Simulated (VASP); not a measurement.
Input of a VASP 6.6.1 run:

POSCAR

```
HfO2
1.0
    0.0000000000      2.5291823175      2.5291823175
    2.5291823175      0.0000000000      2.5291823175
    2.5291823175      2.5291823175      0.0000000000
Hf O
1 2
Direct
    0.0000000000      0.0000000000      0.0000000000
    0.2500000000      0.2500000000      0.2500000000
    0.7500000000      0.7500000000      0.7500000000
```

File INCAR.step1:

```
SYSTEM = HfO2
ALGO = Normal ; EDIFF = 1E-8
ENCUT = 500 ; GGA = PE
ISMEAR = 0 ; LASPH = .TRUE.
LCHARG = .FALSE. ; LREAL = .FALSE.
LWAVE = .TRUE. ; NELM = 100
PREC = Accurate ; SIGMA = 0.01
```

INCAR.step2

```
SYSTEM = HfO2
ALGO = Exact ; EDIFF = 1E-8
ENCUT = 500 ; GGA = PE
ISMEAR = 0 ; ISTART = 1
LASPH = .TRUE. ; LCHARG = .FALSE.
LOPTICS = .TRUE. ; LREAL = .FALSE.
LWAVE = .TRUE. ; NBANDS = 64
NELM = 1 ; PREC = Accurate
SIGMA = 0.01
```

The input INCAR.step3:

```
SYSTEM = HfO2
ALGO = EVGW0 ; EDIFF = 1E-8
ENCUT = 500 ; ENCUTGW = 80.0
GGA = PE ; ISMEAR = 0
ISTART = 1 ; LASPH = .TRUE.
LCHARG = .FALSE. ; LREAL = .FALSE.
LWAVE = .FALSE. ; NBANDS = 64
NBANDSGW = 20 ; NELMGW = 1
NOMEGA = 48 ; PREC = Accurate
PRECFOCK = Fast ; SIGMA = 0.01
```

The input KPOINTS:

```
k-points
0
G
  6 6 6
  0 0 0
```

Potentials or basis: VASP PAW PBE potentials, release 64 (Hf_sv_GW, O_GW).

Launch:

```bash
$ cat potpaw_PBE.64/Hf_sv_GW/POTCAR potpaw_PBE.64/O_GW/POTCAR > POTCAR
$ cp INCAR.step1 INCAR
$ mpirun -np 1 vasp_std > vasp.out
$ cp INCAR.step2 INCAR
$ mpirun -np 1 vasp_std > vasp.out
$ cp INCAR.step3 INCAR
$ mpirun -np 1 vasp_std > vasp.out
```

**Question.** Estimate the quasiparticle gap.

**Answer.** 5.06 eV.

**Question.** Estimate the least direct quasiparticle gap.

**Answer.** 5.06 eV.

**Question.** Predict the least direct gap of the starting levels on the mesh.

**Answer.** 3.81 eV.

Caveat: screening cutoff and mesh are small and nothing is extrapolated, so the quasiparticle values aren't converged; spin-orbit coupling is left out, which moves the levels of the heavy elements.

A closer look at the VASP input:

There is a fault in the input of the VASP run above. The frequency grid, with NOMEGA = 48 and OMEGAMAX left to VASP, is too coarse. By default VASP stretches the grid to reach the deepest valence level, and Hf_sv_GW holds deep semicore states, so few points are left for the transitions near the gap.

The run was repeated with these lines in the INCAR, all else as before:

```
NOMEGA = 96
OMEGAMAX = 30
```

A third run, with NOMEGA = 192, tests whether that is enough.

|  | first run | second run | third run |
| --- | --- | --- | --- |
| quasiparticle gap (eV) | 5.06 | 4.96 | 4.95 |

The coarse grid made the gap 0.10 eV wider than the second run's. Refining further moves it by only 0.01 eV, so about 4.95 eV is the value to keep from these settings. The k mesh, the bands and the response cutoff are unchanged, so this says nothing about their convergence.

All runs used VASP 6.6.1, the later ones in a build with local bug fixes that don't change this comparison. The second took 8.2 min on one core of an Intel Xeon Platinum 8259CL, on a shared host.
